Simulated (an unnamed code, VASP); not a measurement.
Sr3O2: VASP beside the unnamed code

```
CELL_PARAMETERS angstrom
5.02707 0.00000 0.00000
0.00000 5.02707 0.00000
0.00000 0.00000 5.02707
ATOMIC_POSITIONS crystal
Sr 0.00000 0.50000 0.50000
Sr 0.50000 0.00000 0.50000
Sr 0.50000 0.50000 0.00000
O 0.50000 0.50000 0.50000
O 0.00000 0.00000 0.00000
```

Alike in both runs: task relaxation of cell and atoms; functional PBE; k mesh 8 × 8 × 8; occupations gaussian, width 0.1 eV; no spin polarisation.

|  | VASP | unnamed code |
| --- | --- | --- |
| version | VASP 6.6.1 | unnamed code |
| potentials or method | VASP PAW PBE potentials, release 64 (Sr_sv, O) | scalar-relativistic, plane waves, PAW |
| plane-wave cutoff (eV) | 600 | 420 |
| valence electrons in the cell | 42 | 42 |

```tsv
	VASP	unnamed code	unnamed code less VASP
gap on the k mesh at the Fermi level, each at its own relaxed structure (eV)	none	none	-
relaxed volume (Å³/atom)	25.58	25.50	-0.078
relaxed cell length with the largest relative difference (Å)	5.038	5.033	-0.0052
```

A gap of «none» marks a metal or a gap that the smearing closes.

Caveats: the bands computed are all filled at some k points, so no gap is given.

Run times:

|  | VASP | unnamed code |
| --- | --- | --- |
| wall time | not given | 32 s |
| run on | 1 core | 1 thread |
| processor | Intel Xeon Platinum 8259CL (Skylake/Cascade Lake) | Arm Neoverse V1 |
| launch command | `mpirun -np 1 vasp_std > vasp.out` | `dft run input.yaml --threads 1 --pin off --max-ram 2048MiB --backend cpu --events-out ev --progress --plain --runs-dir out` |

Each run was timed once on a host shared with other jobs, which can slow it. The unnamed code's time covers its whole relaxation, of 3 steps. The unnamed code was a development build. These times show the scale of the cost.

A second look at the settings:

There is a warning in the output of the VASP run above:

```
Your highest band is occupied at some k-points! Unless you are
performing a calculation for an insulator or semiconductor, without
unoccupied bands, you have included TOO FEW BANDS!! Please increase
the parameter NBANDS in file INCAR to ensure that the highest band
is unoccupied at all k-points. It is always recommended to include
a few unoccupied bands to accelerate the convergence of
molecular-dynamics runs (even for insulators or semiconductors),
since the presence of unoccupied bands improves wavefunction
prediction and helps to suppress 'band-crossings'.
```

With 25 bands the highest one wasn't always empty. A run without an empty band can't tell whether further states should be occupied, and if they should, its results are off.

So the calculation was run again with this line in the INCAR, all else as before:

```
NBANDS = 35
```

The warning no longer appears.

|  | first run | second run |
| --- | --- | --- |
| relaxed volume per atom (Å³) | 25.58 | 25.56 |
| relaxed length of the first cell vector (Å) | 5.038 | 5.037 |

Here the values hardly move, which could only be known by checking.

Both runs used VASP 6.6.1, the later one in a build with local bug fixes.
